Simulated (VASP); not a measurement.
# TaN (Fm-3m) in VASP: notebook, part 2 of 2

VASP 6.6.1.

## Step 4: Vibrations by perturbation theory, PBE

This run uses another cell than the first one, of 10.77 Å³/atom.

Input file INCAR:

```
PREC = Accurate ; ENCUT = 520
EDIFF = 1E-8 ; ISMEAR = 0
SIGMA = 0.15 ; LREAL = False
LASPH = True ; NELM = 80
ALGO = Normal ; ISIF = 2
LWAVE = False ; LCHARG = False
GGA = PE ; IBRION = 8
NSW = 1
```

Input file KPOINTS:

```
Automatic mesh
0
Gamma
  24 24 24
```

Input file POSCAR:

```
TaN
1.0
    0.0000000000      2.2086347780      2.2086347780
    2.2086347780      0.0000000000      2.2086347780
    2.2086347780      2.2086347780      0.0000000000
Ta N
1 1
Direct
    0.5000000000      0.5000000000      0.5000000000
    0.0000000000      0.0000000000      0.0000000000
```

Potentials or basis: VASP PAW PBE potentials, release 64 (Ta_pv, N).

Run with:

```bash
$ cat potpaw_PBE.64/Ta_pv/POTCAR potpaw_PBE.64/N/POTCAR > POTCAR
$ mpirun -np 1 vasp_std > vasp.out
```

OUTCAR:

```text
PREC = Accurate
   ENCUT = 520
   EDIFF = 1E-8
   ISMEAR = 0
   LREAL = False
   LASPH = True
   NELM = 80
   ISIF = 2
   GGA = PE
   IBRION = 8
   NSW = 1

 ion  position               nearest neighbor table
   1  0.500  0.500  0.500-   2 2.21   2 2.21   2 2.21   2 2.21   2 2.21   2 2.21
   2  0.000  0.000  0.000-   1 2.21   1 2.21   1 2.21   1 2.21   1 2.21   1 2.21

  LATTYP: Found a face centered cubic cell.
 ALAT       =     4.4172695560

  Lattice vectors:

 A1 = (   0.0000000000,   2.2086347780,   2.2086347780)
 A2 = (   2.2086347780,   0.0000000000,   2.2086347780)
 A3 = (   2.2086347780,   2.2086347780,   0.0000000000)

Analysis of symmetry for initial positions (statically):
=====================================================================
 Subroutine PRICEL returns:
 Original cell was already a primitive cell.

 Routine SETGRP: Setting up the symmetry group for a
[... 589 lines left out ...]

 INTERNAL STRAIN TENSOR  FOR ION    2  DIRECTION 1   (eV/Angst):
 -----------------------------------------------------------------------------
     0.03355  0.00000  0.00000
     0.00000 -0.01428  0.00000
     0.00000  0.00000 -0.01428

 INTERNAL STRAIN TENSOR FOR ION    2 for displacements in x,y,z  (eV/Angst):
          X           Y           Z          XY          YZ          ZX
  --------------------------------------------------------------------------------
  x     0.00000     0.00000     0.00000     0.00000     0.00000     0.00000
  y     0.00000     0.00000     0.00000     0.00000     0.00000     0.00000
  z     0.00000     0.00000     0.00000     0.00000     0.00000     0.00000

 SECOND DERIVATIVES (NOT SYMMETRIZED)
 ------------------------------------
               1X          1Y          1Z          2X          2Y          2Z
  1X    -7.007373    0.000000    0.000000    7.007373    0.000000    0.000000
  1Y     0.000000   -7.007373    0.000000    0.000000    7.007373    0.000000
  1Z     0.000000    0.000000   -7.007373    0.000000    0.000000    7.007373
  2X     7.005620    0.000000    0.000000   -7.005620    0.000000    0.000000
  2Y     0.000000    7.005620    0.000000    0.000000   -7.005620    0.000000
  2Z     0.000000    0.000000    7.005620    0.000000    0.000000   -7.005620

 Eigenvectors and eigenvalues of the dynamical matrix
 ----------------------------------------------------

   1 f  =   11.478417 THz    72.121024 2PiTHz  382.878793 cm-1    47.470899 meV
             X         Y         Z           dx          dy          dz
      2.208635  2.208635  2.208635     0.000000    0.268021    0.000000
      0.000000  0.000000  0.000000     0.000000   -0.963413    0.000000
[... 21 lines left out ...]
   6 f/i=    0.000371 THz     0.002329 2PiTHz    0.012364 cm-1     0.001533 meV
             X         Y         Z           dx          dy          dz
      2.208635  2.208635  2.208635     0.000000    0.000000    0.963413
      0.000000  0.000000  0.000000     0.000000    0.000000    0.268021

--------------------------------------------------------------------------------------------------------

 ELASTIC MODULI CONTR FROM IONIC RELAXATION (kBar)
 Direction    XX          YY          ZZ          XY          YZ          ZX
 --------------------------------------------------------------------------------
 XX           0.0000      0.0000      0.0000      0.0000      0.0000      0.0000
 YY           0.0000      0.0000      0.0000      0.0000      0.0000      0.0000
 ZZ           0.0000      0.0000      0.0000      0.0000      0.0000      0.0000
 XY           0.0000      0.0000      0.0000      0.0000      0.0000      0.0000
 YZ           0.0000      0.0000      0.0000      0.0000      0.0000      0.0000
 ZX           0.0000      0.0000      0.0000      0.0000      0.0000      0.0000
 --------------------------------------------------------------------------------
```

OSZICAR:

```text
N       E                     dE             d eps       ncg     rms          rms(c)
DAV:   1     0.884818458091E+02    0.88482E+02   -0.93313E+03  9920   0.141E+03
DAV:   2    -0.209512353405E+02   -0.10943E+03   -0.10355E+03 11344   0.337E+02
DAV:   3    -0.248030782464E+02   -0.38518E+01   -0.37455E+01 12560   0.570E+01
[... 41 lines left out ...]
RMM:   8    -0.234928256068E+00   -0.54369E-05   -0.24112E-07 45404   0.145E-03    0.212E-04
RMM:   9    -0.234924969411E+00    0.32867E-05    0.42589E-09 44226   0.574E-04    0.290E-05
RMM:  10    -0.234924926866E+00    0.42545E-07   -0.66375E-08 50743   0.171E-04    0.179E-05
RMM:  11    -0.234925020267E+00   -0.93401E-07   -0.13400E-08 49928   0.479E-05    0.997E-06
RMM:  12    -0.234924995707E+00    0.24560E-07    0.15039E-09 48258   0.171E-05    0.191E-06
RMM:  13    -0.234925000430E+00   -0.47230E-08   -0.55730E-09 33795   0.573E-06    0.587E-07
 Linear response finished
```

Run time: 4.7 min. Hardware: 1 thread of Intel Xeon 6975P-C (Granite Rapids), shared host; peak memory 0.68 GiB.

What came out:

```yaml
Highest_phonon_frequency_at_Γ: 383 cm⁻¹
```

Phonon frequencies in cm⁻¹ (negative: imaginary):
| q point | frequencies |
| --- | --- |
| (0.000, 0.000, 0.000) | 0 0 0 383 383 383 |

Caveat: spin-orbit coupling is left out, which moves the levels of the heavy elements.

## Step 5: Vibrations by perturbation theory, PBE

This run uses another cell than the first one, of 10.51 Å³/atom.

Input file INCAR:

```
PREC = Accurate
ENCUT = 520
EDIFF = 1E-8
ISMEAR = -1
SIGMA = 0.15
LREAL = False
LASPH = True
NELM = 60
ALGO = Normal
ISIF = 2
LWAVE = False
LCHARG = False
GGA = PE
NBANDS = 15
IBRION = 8
NSW = 1
```

Input file KPOINTS:

```
regular mesh
0
Gamma
  16 16 16
```

Input file POSCAR:

```
TaN
1.0
    0.0000000000      2.1902231900      2.1902231900
    2.1902231900      0.0000000000      2.1902231900
    2.1902231900      2.1902231900      0.0000000000
Ta N
1 1
Direct
    0.5000000000      0.5000000000      0.5000000000
    0.0000000000      0.0000000000      0.0000000000
```

Potentials or basis: VASP PAW PBE potentials, release 64 (Ta_pv, N).

Run with:

```bash
$ cat potpaw_PBE.64/Ta_pv/POTCAR potpaw_PBE.64/N/POTCAR > POTCAR
$ mpirun -np 1 vasp_std > vasp.out
```

OUTCAR:

```text
PREC = Accurate
   ENCUT = 520
   EDIFF = 1E-8
   ISMEAR = -1
   LREAL = False
   LASPH = True
   NELM = 60
   ISIF = 2
   GGA = PE
   IBRION = 8
   NSW = 1

 ion  position               nearest neighbor table
   1  0.500  0.500  0.500-   2 2.19   2 2.19   2 2.19   2 2.19   2 2.19   2 2.19
   2  0.000  0.000  0.000-   1 2.19   1 2.19   1 2.19   1 2.19   1 2.19   1 2.19

  LATTYP: Found a face centered cubic cell.
 ALAT       =     4.3804463800

  Lattice vectors:

 A1 = (   0.0000000000,   2.1902231900,   2.1902231900)
 A2 = (   2.1902231900,   0.0000000000,   2.1902231900)
 A3 = (   2.1902231900,   2.1902231900,   0.0000000000)

Analysis of symmetry for initial positions (statically):
=====================================================================
 Subroutine PRICEL returns:
 Original cell was already a primitive cell.

 Routine SETGRP: Setting up the symmetry group for a
 face centered cubic supercell.
[... 659 lines left out ...]

 INTERNAL STRAIN TENSOR  FOR ION    2  DIRECTION 1   (eV/Angst):
 -----------------------------------------------------------------------------
     0.04446 -0.00000  0.00000
     0.00000 -0.02015  0.00000
     0.00000  0.00000 -0.02015

 INTERNAL STRAIN TENSOR FOR ION    2 for displacements in x,y,z  (eV/Angst):
          X           Y           Z          XY          YZ          ZX
  --------------------------------------------------------------------------------
  x     0.00000     0.00000     0.00000     0.00000     0.00000     0.00000
  y     0.00000     0.00000     0.00000     0.00000     0.00000     0.00000
  z     0.00000     0.00000     0.00000     0.00000     0.00000     0.00000

 SECOND DERIVATIVES (NOT SYMMETRIZED)
 ------------------------------------
               1X          1Y          1Z          2X          2Y          2Z
  1X    -8.267919    0.000000    0.000000    8.267919    0.000000    0.000000
  1Y     0.000000   -8.267919    0.000000    0.000000    8.267919    0.000000
  1Z     0.000000    0.000000   -8.267919    0.000000    0.000000    8.267919
  2X     8.262767    0.000000    0.000000   -8.262767    0.000000    0.000000
  2Y     0.000000    8.262767    0.000000    0.000000   -8.262767    0.000000
  2Z     0.000000    0.000000    8.262767    0.000000    0.000000   -8.262767

 Eigenvectors and eigenvalues of the dynamical matrix
 ----------------------------------------------------

   1 f  =   12.466005 THz    78.326217 2PiTHz  415.821156 cm-1    51.555229 meV
             X         Y         Z           dx          dy          dz
      2.190223  2.190223  2.190223     0.189553    0.189553    0.000000
      0.000000  0.000000  0.000000    -0.681227   -0.681227   -0.000000
[... 21 lines left out ...]
   6 f/i=    0.001003 THz     0.006305 2PiTHz    0.033473 cm-1     0.004150 meV
             X         Y         Z           dx          dy          dz
      2.190223  2.190223  2.190223     0.323596   -0.905094    0.065040
      0.000000  0.000000  0.000000     0.090041   -0.251844    0.018098

--------------------------------------------------------------------------------------------------------

 ELASTIC MODULI CONTR FROM IONIC RELAXATION (kBar)
 Direction    XX          YY          ZZ          XY          YZ          ZX
 --------------------------------------------------------------------------------
 XX           0.0000      0.0000      0.0000      0.0000      0.0000      0.0000
 YY           0.0000      0.0000      0.0000      0.0000      0.0000      0.0000
 ZZ           0.0000      0.0000      0.0000      0.0000      0.0000      0.0000
 XY           0.0000      0.0000      0.0000      0.0000      0.0000      0.0000
 YZ           0.0000      0.0000      0.0000      0.0000      0.0000      0.0000
 ZX           0.0000      0.0000      0.0000      0.0000      0.0000      0.0000
 --------------------------------------------------------------------------------
```

Run time: 2.8 min. Hardware: 1 thread of Intel Xeon Platinum 8488C (Sapphire Rapids), shared host; peak memory 0.38 GiB.

Results:

- Highest phonon frequency at Γ: 416 cm⁻¹

Phonon frequencies in cm⁻¹ (negative: imaginary):
| q point | frequencies |
| --- | --- |
| (0.000, 0.000, 0.000) | 0 0 0 416 416 416 |

Caveat: the cell stands under pressure or tension, which shifts response properties; spin-orbit coupling is left out, which moves the levels of the heavy elements.

## Step 6: Vibrations by perturbation theory, PBE

This run uses another cell than the first one, of 10.88 Å³/atom.

Input file INCAR:

```
PREC     = Accurate       # precision mode
ENCUT    = 520            # plane-wave cutoff, eV
EDIFF    = 1E-8           # SCF threshold, eV
ISMEAR   = -1             # smearing method
SIGMA    = 0.15           # smearing width, eV
LREAL    = F              # projectors in reciprocal space
LASPH    = T              # aspherical terms in the spheres
NELM     = 60             # most SCF steps
ALGO     = Normal         # electronic algorithm
ISIF     = 2              # what is computed and relaxed
LWAVE    = F              # write WAVECAR
LCHARG   = F              # write CHGCAR
GGA      = PE             # functional
NBANDS   = 15             # bands
IBRION   = 8              # ionic algorithm
NSW      = 1              # ionic steps
```

KPOINTS is that of step 5.

Input file POSCAR:

```
TaN
1.0
    0.0000000000      2.2161012724      2.2161012724
    2.2161012724      0.0000000000      2.2161012724
    2.2161012724      2.2161012724      0.0000000000
Ta N
1 1
Direct
    0.5000000000      0.5000000000      0.5000000000
    0.0000000000      0.0000000000      0.0000000000
```

Potentials or basis: VASP PAW PBE potentials, release 64 (Ta_pv, N).

Run with:

```bash
$ cat potpaw_PBE.64/Ta_pv/POTCAR potpaw_PBE.64/N/POTCAR > POTCAR
$ mpirun -np 1 vasp_std > vasp.out
```

OUTCAR:

```text
PREC = Accurate
   ENCUT = 520
   EDIFF = 1E-8
   ISMEAR = -1
   LREAL = F
   LASPH = T
   NELM = 60
   ISIF = 2
   GGA = PE
   IBRION = 8
   NSW = 1

 ion  position               nearest neighbor table
   1  0.500  0.500  0.500-   2 2.22   2 2.22   2 2.22   2 2.22   2 2.22   2 2.22
   2  0.000  0.000  0.000-   1 2.22   1 2.22   1 2.22   1 2.22   1 2.22   1 2.22

  LATTYP: Found a face centered cubic cell.
 ALAT       =     4.4322025448

  Lattice vectors:

 A1 = (   0.0000000000,   2.2161012724,   2.2161012724)
 A2 = (   2.2161012724,   0.0000000000,   2.2161012724)
 A3 = (   2.2161012724,   2.2161012724,   0.0000000000)

Analysis of symmetry for initial positions (statically):
=====================================================================
 Subroutine PRICEL returns:
 Original cell was already a primitive cell.

 Routine SETGRP: Setting up the symmetry group for a
 face centered cubic supercell.

 Subroutine GETGRP returns: Found 48 space group operations
 (whereof 48 operations were pure point group operations)
 out of a pool of 48 trial point group operations.

The static configuration has the point symmetry O_h .

Analysis of symmetry for dynamics (positions and initial velocities):
=====================================================================
 Subroutine PRICEL returns:
 Original cell was already a primitive cell.

 Routine SETGRP: Setting up the symmetry group for a
 face centered cubic supercell.

 Subroutine GETGRP returns: Found 48 space group operations
 (whereof 48 operations were pure point group operations)
 out of a pool of 48 trial point group operations.

[... 614 lines left out ...]
    total drift:                                0.000000     -0.000000     -0.000000

  FREE ENERGIE OF THE ION-ELECTRON SYSTEM (eV)
  ---------------------------------------------------
  free  energy   TOTEN  =       -21.8568010233 eV

  energy  without entropy=      -21.7930137813  energy(sigma->0) =      -21.82490740

[... ionic steps 2 to 3 ...]

--------------------------------------- Ionic step        4  -------------------------------------------

------------------------ aborting loop because EDIFF is reached ----------------------------------------

[... ionic steps 5 to 6 ...]

--------------------------------------- Ionic step        7  -------------------------------------------

 Free energy of the ion-electron system (eV)
  ---------------------------------------------------
  ---------------------------------------------------
  free energy    TOTEN  =        -0.23467056 eV

  energy without entropy =       -0.23467056

------------------------ aborting loop because EDIFF is reached ----------------------------------------

 INTERNAL STRAIN TENSOR  FOR ION    2  DIRECTION 1   (eV/Angst):
 -----------------------------------------------------------------------------
     0.04618 -0.00000  0.00000
     0.00000 -0.02041 -0.00000
     0.00000 -0.00000 -0.02041

 INTERNAL STRAIN TENSOR FOR ION    2 for displacements in x,y,z  (eV/Angst):
          X           Y           Z          XY          YZ          ZX
  --------------------------------------------------------------------------------
  x     0.00000     0.00000     0.00000     0.00000     0.00000     0.00000
  y     0.00000     0.00000     0.00000     0.00000     0.00000     0.00000
  z     0.00000     0.00000     0.00000     0.00000     0.00000     0.00000

 SECOND DERIVATIVES (NOT SYMMETRIZED)
 ------------------------------------
               1X          1Y          1Z          2X          2Y          2Z
  1X    -6.555407    0.000000    0.000000    6.555407    0.000000    0.000000
  1Y     0.000000   -6.555407    0.000000    0.000000    6.555407    0.000000
  1Z     0.000000    0.000000   -6.555407    0.000000    0.000000    6.555407
  2X     6.561255    0.000000    0.000000   -6.561255    0.000000    0.000000
  2Y     0.000000    6.561255    0.000000    0.000000   -6.561255    0.000000
  2Z     0.000000    0.000000    6.561255    0.000000    0.000000   -6.561255

 Eigenvectors and eigenvalues of the dynamical matrix
 ----------------------------------------------------

   1 f  =   11.107962 THz    69.793382 2PiTHz  370.521723 cm-1    45.938818 meV
             X         Y         Z           dx          dy          dz
      2.216101  2.216101  2.216101     0.000000    0.267879    0.000000
      0.000000  0.000000  0.000000     0.000000   -0.963452    0.000000
[... 21 lines left out ...]
   6 f/i=    0.001278 THz     0.008031 2PiTHz    0.042635 cm-1     0.005286 meV
             X         Y         Z           dx          dy          dz
      2.216101  2.216101  2.216101     0.000000   -0.963452    0.000000
      0.000000  0.000000  0.000000     0.000000   -0.267879    0.000000

--------------------------------------------------------------------------------------------------------

 ELASTIC MODULI CONTR FROM IONIC RELAXATION (kBar)
 Direction    XX          YY          ZZ          XY          YZ          ZX
 --------------------------------------------------------------------------------
 XX           0.0000      0.0000      0.0000      0.0000      0.0000      0.0000
 YY           0.0000      0.0000      0.0000      0.0000      0.0000      0.0000
 ZZ           0.0000      0.0000      0.0000      0.0000      0.0000      0.0000
 XY           0.0000      0.0000      0.0000      0.0000      0.0000      0.0000
 YZ           0.0000      0.0000      0.0000      0.0000      0.0000      0.0000
 ZX           0.0000      0.0000      0.0000      0.0000      0.0000      0.0000
 --------------------------------------------------------------------------------
```

stdout:

```text
POSCAR found type information on POSCAR TaN
 POSCAR found :  2 types and       2 ions
 scaLAPACK will be used
 LDA part: xc-table for (Slater+PW92), standard interpolation
 POSCAR, INCAR and KPOINTS ok, starting setup
 FFT: planning ... GRIDC
 FFT: planning ... GRID_SOFT
 FFT: planning ... GRID
 WAVECAR not read
 entering main loop
 Linear response reoptimize wavefunctions to high precision
 Linear response DOF=           2
 Linear response progress:
 first order change of Fermi-energy   0.36631E-03
 force on displaced ion       1 direction 1 :  -6.555   0.000   0.000
 Linear response progress:
 first order change of Fermi-energy  -0.67464E-04
 force on displaced ion       2 direction 1 :  -6.561   0.000   0.000
 Linear response finished
```

It took 2.4 min on 1 thread of Intel Xeon Platinum 8488C (Sapphire Rapids), shared host; peak memory 0.38 GiB.

Results:

* Highest phonon frequency at Γ: 371 cm⁻¹

Phonon frequencies in cm⁻¹ (negative: imaginary):
```tsv
q point	frequencies
(0.000, 0.000, 0.000)	0 0 0 371 371 371
```

Caveat: the cell stands under pressure or tension, which shifts response properties; spin-orbit coupling is left out, which moves the levels of the heavy elements.

Follow-up:

The output of one of the VASP runs behind these results (TaN, PBE, 24×24×24 mesh) holds a warning:

```
Your highest band is occupied at some k-points! Unless you are
performing a calculation for an insulator or semiconductor, without
unoccupied bands, you have included TOO FEW BANDS!! Please increase
the parameter NBANDS in file INCAR to ensure that the highest band
is unoccupied at all k-points. It is always recommended to include
a few unoccupied bands to accelerate the convergence of
molecular-dynamics runs (even for insulators or semiconductors),
since the presence of unoccupied bands improves wavefunction
prediction and helps to suppress 'band-crossings'.
```

With 12 bands the highest one wasn't always empty. A run without an empty band can't tell whether further states should be occupied, and if they should, its results are off.

So the calculation was run again with this line in the INCAR, and nothing else changed:

```
NBANDS = 18
```

The warning no longer appears.

|  | first run | second run |
| --- | --- | --- |
| lowest mode of the calculated cell (cm⁻¹) | 0 | 0 |
| highest mode of the calculated cell (cm⁻¹) | 383 | 383 |

Here the values hardly move, which could only be known by checking.

Both runs used VASP 6.6.1, the later one in a build with local bug fixes. The second took 8.0 min on one core of an Intel Xeon 6975P-C, on a shared host.
